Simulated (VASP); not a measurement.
# AgCl: a GW gap and what it depends on, part 3 of 3

Aim: test the GW correction to the gap of AgCl. The starting structure is a computed structure from the Materials Project. Cell and atoms stay as given.

VASP 6.6.1.

Results so far: G0W0 (response cutoff 100 eV, 4×4×4 mesh) 2.20 eV; G0W0 (response cutoff 160 eV, 4×4×4 mesh) 2.32 eV; G0W0 (response cutoff 240 eV, 4×4×4 mesh) 2.33 eV; GW0 with iterated eigenvalues (response cutoff 160 eV, 4×4×4 mesh) 2.72 eV; G0W0 (response cutoff 100 eV, 5×5×5 mesh) 2.34 eV.

### 7. G0W0 (response cutoff 100 eV, 4×4×4 mesh, 7 empty bands)

Level of this step: G0W0 on LDA; plane waves and PAW (Ag_GW, Cl_GW) (VASP).

It reads the orbitals and their derivatives (WAVECAR and WAVEDER) of a run with the empty bands, which follows a ground-state run; neither is shown.

INCAR reads:

```
SYSTEM = AgCl
PREC = Accurate
ENCUT = 300
ISMEAR = 0
SIGMA = 0.01
LREAL = .FALSE.
GGA = CA
NBANDS = 16
ALGO = EVGW0
NELMGW = 1
ENCUTGW = 100
NOMEGA = 40
PRECFOCK = Fast
NBANDSGW = 16
LWAVE = .FALSE.
LCHARG = .FALSE.
```

POSCAR reads:

```
AgCl
1.0
    0.0000000000      2.7726629968      2.7726629968
    2.7726629968      0.0000000000      2.7726629968
    2.7726629968      2.7726629968      0.0000000000
Ag Cl
1 1
Direct
    0.0000000000      0.0000000000      0.0000000000
    0.5000000000      0.5000000000      0.5000000000
```

KPOINTS reads:

```
Automatic mesh
0
Gamma
4 4 4
0 0 0
```

The projector-augmented-wave data sets are Ag_GW and Cl_GW (LDA family, release 64).

Started as:

```sh
$ mpirun -np 4 vasp_std
```

What it wrote:

```text
[banner, memory and clock lines left out]
running    4 mpi-ranks, on    1 nodes
[...]
[... a notice as in an earlier step ...]

 LDA part: xc-table for (Slater(with rela. corr.)+CA(PZ))
 , standard interpolation
 found WAVECAR, reading the header
 POSCAR, INCAR and KPOINTS ok, starting setup
[...]
reading WAVECAR
 the WAVECAR file was read successfully
 initial charge from wavefunction
 available memory per node:    141.75 GB, setting MAXMEM to    145155

 The Fermi energy was updated, please check that it is located mid-gap
 values below the HOMO (VB) or above the LUMO (CB) will cause erroneous energies
 E-fermi :   3.7643

 calculate exact exchange contribution
 the WAVEDER file was read successfully
 [... a notice as in an earlier step ...]

energies w=
    0.000    0.000    0.383    0.000    0.764    0.000    1.140    0.000
    1.510    0.000    1.873    0.000    2.228    0.000    2.575    0.000
    2.914    0.000    3.246    0.000    3.572    0.000    3.894    0.000
[...]
total number of BLAS operations          4.98 Gflops
NQ=   4    0.2500    0.2500    0.0000,
|.........|.........|.........|.........|.........|.........|.........|.........
 performed         90000 updates of chi_q(r,r)
 total number of BLAS operations          7.18 Gflops
NQ=   5    0.5000    0.2500    0.0000,
|.........|.........|.........|.........|.........|.........|.........|.........
 performed        128000 updates of chi_q(r,r)
 total number of BLAS operations         10.10 Gflops
NQ=   6   -0.2500    0.2500    0.0000,
|.........|.........|.........|.........|.........|.........|.........|.........
 performed        161000 updates of chi_q(r,r)
 total number of BLAS operations         12.43 Gflops
NQ=   7    0.5000    0.5000    0.0000,
|.........|.........|.........|.........|.........|.........|.........|.........
 performed        180000 updates of chi_q(r,r)
 total number of BLAS operations         13.74 Gflops
NQ=   8   -0.2500    0.5000    0.2500,
|.........|.........|.........|.........|.........|.........|.........|.........
 performed        207000 updates of chi_q(r,r)
 total number of BLAS operations         15.94 Gflops
 resolving degeneracies of screened two electron integrals

 calculate QP shifts <psi_nk| G(iteration)W_0 |psi_nk>: iteration 1
 entering main loop
```

It took 14 s on 4 MPI ranks of Intel Xeon Platinum 8375C at 2.90GHz (Ice Lake), shared host; peak memory 0.5 GiB; 47 s of CPU time.

From OUTCAR (step 7):

```text
 QP shifts <psi_nk| G(iteration)W_0 |psi_nk>: iteration 1
 for sc-GW calculations column KS-energies equals QP-energies in previous step
 and V_xc(KS)=  KS-energies - (<T + V_ion + V_H > + <T+V_H+V_ion>^1  + <V_x>^1)
 k-point   1 :       0.0000    0.0000    0.0000
  band No.  KS-energies  QP-energies   sigma(KS)   V_xc(KS)     V^pw_x(r,r')   Z            occupation Imag(sigma)
    ...
      6       0.9628       0.2058     -15.7489     -14.6422     -21.3492       0.6841       2.0000       0.3134
      7       1.1432       1.2748     -14.4228     -14.6049     -18.5595       0.7221       2.0000       0.1485
      8       1.1432       1.2748     -14.4228     -14.6049     -18.5595       0.7221       2.0000       0.1485
      9       1.1432       1.2748     -14.4228     -14.6049     -18.5595       0.7221       2.0000       0.1485
     10       4.0751       5.8305      -8.3397     -10.5319      -5.8251       0.8008       0.0000      -0.1309
     11      14.0461      16.3787      -8.0635     -10.9984      -5.2987       0.7948       0.0000      -0.1850
     12      14.0461      16.3787      -8.0635     -10.9984      -5.2987       0.7948       0.0000      -0.1850
     13      14.0461      16.3787      -8.0635     -10.9984      -5.2987       0.7948       0.0000      -0.1850
    ...

[... 1 part as in an earlier step ...]

[... 2 further parts left out ...]
[key lines of the parts left out:]
E-fermi :   3.7643
```

G0W0 (response cutoff 100 eV, 4×4×4 mesh, 7 empty bands): the quasiparticle gap on this mesh is 2.676 eV, +2.055 eV from the LDA gap on the same points, with 16 bands.

### 8. The runs compared

| run | LDA gap on the mesh (eV) | GW gap (eV) | correction (eV) | bands |
| --- | --- | --- | --- | --- |
| G0W0 (response cutoff 100 eV, 4×4×4 mesh) | 0.622 | 2.198 | 1.577 | 100 |
| G0W0 (response cutoff 160 eV, 4×4×4 mesh) | 0.622 | 2.323 | 1.702 | 196 |
| G0W0 (response cutoff 240 eV, 4×4×4 mesh) | 0.622 | 2.329 | 1.707 | 360 |
| GW0 with iterated eigenvalues (response cutoff 160 eV, 4×4×4 mesh) | 0.622 | 2.722 | 2.1 | 196 |
| G0W0 (response cutoff 100 eV, 5×5×5 mesh) | 0.775 | 2.337 | 1.562 | 100 |
| G0W0 (response cutoff 100 eV, 4×4×4 mesh, 7 empty bands) | 0.622 | 2.676 | 2.055 | 16 |

### 9. What came out

| Property | Result |
| --- | --- |
| gap, G0W0 (response cutoff 100 eV, 4×4×4 mesh) | 2.198 eV |
| gap, G0W0 (response cutoff 160 eV, 4×4×4 mesh) | 2.323 eV |
| gap, G0W0 (response cutoff 240 eV, 4×4×4 mesh) | 2.329 eV |
| gap, GW0 with iterated eigenvalues (response cutoff 160 eV, 4×4×4 mesh) | 2.722 eV |
| gap, G0W0 (response cutoff 100 eV, 5×5×5 mesh) | 2.337 eV |
| gap, G0W0 (response cutoff 100 eV, 4×4×4 mesh, 7 empty bands) | 2.676 eV |

The correction to the LDA gap of AgCl is +1.577 eV at a response cutoff of 100 eV, +1.702 eV at a response cutoff of 160 eV, +1.707 eV at a response cutoff of 240 eV. The number of bands rises with the cutoff. On a 5×5×5 mesh in place of 4×4×4 the correction is +1.562 eV against +1.577 eV. The LDA gap lies between other k-points on the two meshes (0.4000 0.0000 0.0000 to 0.0000 0.0000 0.0000 against 0.5000 0.0000 0.0000 to 0.0000 0.0000 0.0000), so the two corrections belong to different transitions. Iterating the eigenvalues in G raises the gap by +0.399 eV. With 7 empty bands alone, a slip made on purpose, the correction is +2.055 eV against +1.577 eV. Errors of the two band edges can cancel in a gap, so a value close to the better runs would prove nothing. VASP warns in its log that the frequency grid doesn't suit these quasiparticle energies and asks for more k-points, so these gaps are no firm results. The LDA gap along the bands, from another run on this structure, is 0.636 eV. On the 4×4×4 mesh it is 0.622 eV, so this mesh comes close to the edges. On the 5×5×5 mesh it is 0.775 eV, so this mesh misses the band edges. Further runs on this material are not shown.

### Going back to the frequency grid

The main run discussed here is shown in an earlier part, not in this one.

The log of the run of evGW0 on LDA for AgCl with 196 bands and a gap of 2.722 eV holds a warning that should have been acted on:

```text
 -----------------------------------------------------------------------------
|                                                                             |
|           W    W    AA    RRRRR   N    N  II  N    N   GGGG   !!!           |
|           W    W   A  A   R    R  NN   N  II  NN   N  G    G  !!!           |
|           W    W  A    A  R    R  N N  N  II  N N  N  G       !!!           |
|           W WW W  AAAAAA  RRRRR   N  N N  II  N  N N  G  GGG   !            |
|           WW  WW  A    A  R   R   N   NN  II  N   NN  G    G                |
|           W    W  A    A  R    R  N    N  II  N    N   GGGG   !!!           |
|                                                                             |
|     Automatic setting of frequency mesh for GW failed. Frequency mesh       |
|     properly not suitable for determining QP energies. Consider             |
|     increasing number of kpoints.                                           |
|                                                                             |
 -----------------------------------------------------------------------------
```

The input set NOMEGA = 40 and nothing else about the grid, which reaches 192 eV with a spacing of 0.76 eV near 10 eV. Its first step, 0.35 eV, is too large beside a starting gap of 0.62 eV. The warning suggests more k points, but the grid itself can be refined on the same mesh. Unless CSHIFT is set, fewer frequencies also mean a wider broadening of the response, and a wide broadening shifts the quasiparticle levels.

The cure is more frequencies, with the end of the grid's dense part (OMEGAMAX) set by hand. CSHIFT is fixed as well, or the broadening would change with every grid. After a fresh ground state and empty bands, the GW step runs with these changes:

```diff
-NOMEGA = 40
+NOMEGA = 384
+MAXMEM = 1400
+OMEGAMAX = 30
+CSHIFT = 0.2
```

MAXMEM only caps each rank's memory. Started by `mpirun -np 7 vasp_std`, it gives these band edges in OUTCAR:

```text
 k-point   3 :       0.5000    0.0000    0.0000
  band No. old QP-enery  QP-energies   sigma(KS)   T+V_ion+V_H  V^pw_x(r,r')   Z            occupation Imag(sigma)
    ...
      9       2.0360       2.0225     -17.1226      19.1408     -20.3871       0.7569       2.0000       0.0225
    ...
 k-point   1 :       0.0000    0.0000    0.0000
  band No. old QP-enery  QP-energies   sigma(KS)   T+V_ion+V_H  V^pw_x(r,r')   Z            occupation Imag(sigma)
    ...
     10       4.6647       4.6650      -9.9418      14.6069      -5.8251       0.8036       0.0000      -0.0495
```

The series that tests it:

| run | NOMEGA | OMEGAMAX (eV) | CSHIFT (eV) | spacing near 10 eV (eV) | grid warning | gap (eV) | wall time |
| --- | --- | --- | --- | --- | --- | --- | --- |
| first run | 40 | default | default | 0.76 | yes | 2.722 | 3.7 min |
| the same again | 40 | default | default | 0.76 | yes | 2.723 | 2.9 min |
| test | 192 | 30 | 0.4 | 0.24 | no | 2.672 | 3.7 min |
| test | 192 | 30 | 0.2 | 0.24 | no | 2.647 | 3.8 min |
| rerun | 384 | 30 | 0.2 | 0.15 | no | 2.643 | 4.8 min |

Doubling the grid from 192 to 384 points moves the gap by 5 meV, and the warning is gone. Halving the broadening from 0.4 to 0.2 eV moves it by 25 meV. The rerun is thus converged in the frequency integration to about 0.03 eV. Differences are taken before rounding. The first run was on 4 MPI ranks of Intel Xeon Platinum 8375C at 2.90GHz (Ice Lake), shared host. The new runs used another build of VASP 6.6.1, on 7 MPI ranks of AMD EPYC (Zen 5) in a virtual machine, shared host.

Each of these GW runs was repeated in this way:

| run | first gap (eV) | rerun (eV) | change (eV) | direct gap (eV) | NOMEGA | last doubling (eV) | wall time, on various hosts |
| --- | --- | --- | --- | --- | --- | --- | --- |
| G0W0 on LDA, 16 bands, ENCUTGW 100 eV, 4×4×4 mesh (step 7) | 2.676 | 2.633 | -0.043 | 4.556 → 4.526 | 40 → 384 | +0.002 | 14 s (4 ranks) → 22 s (4 ranks) |
| G0W0 on LDA, 100 bands, ENCUTGW 100 eV, 4×4×4 mesh | 2.198 | 2.175 | -0.023 | 4.167 → 4.180 | 40 → 384 | -0.003 | 34 s (4 ranks) → 1.7 min (5 ranks) |
| G0W0 on LDA, 196 bands, ENCUTGW 160 eV, 4×4×4 mesh | 2.323 | 2.263 | -0.061 | 4.222 → 4.232 | 40 → 384 | -0.003 | 72 s (4 ranks) → 1.9 min (7 ranks) |
| evGW0 on LDA, 196 bands, ENCUTGW 160 eV, 4×4×4 mesh | 2.722 | 2.643 | -0.079 | 4.581 → 4.580 | 40 → 384 | -0.005 | 3.7 min (4 ranks) → 4.8 min (7 ranks) |
| G0W0 on LDA, 360 bands, ENCUTGW 240 eV, 4×4×4 mesh | 2.329 | 2.314 | -0.014 | 4.300 → 4.296 | 40 → 384 | -0.010 | 2.5 min (4 ranks) → 4 min (8 ranks) |
| G0W0 on LDA, 100 bands, ENCUTGW 100 eV, 5×5×5 mesh | 2.337 | 2.331 | -0.005 | 4.178 → 4.185 | 40 → 384 | -0.006 | 77 s (4 ranks) → 71 s (5 ranks) |

The coarse grids put every gap too high, by 0.01 to 0.08 eV. The reruns' values replace them. The error isn't the same in every run: differences between these gaps change by up to 0.07 eV, so comparisons between the runs should be read from the reruns too. Anything else that rests on VASP's first quasiparticle levels still carries the first grid's error. Convergence in the bands, the response cutoff and the k mesh is a separate matter, which this test doesn't settle.

[Lines on the potential files, build, host, timing and source positions are cut from VASP's logs without a mark.]

[Logs are printed without paths, hosts, clocks, repeated set-up lines and the standing remarks that a program may print on its own settings, such as how far it seeks lower states.]

[Hosts, paths, dates, database ids (printed as entryN), source tags and the programs' standing remarks are cut or masked in the printed files.]
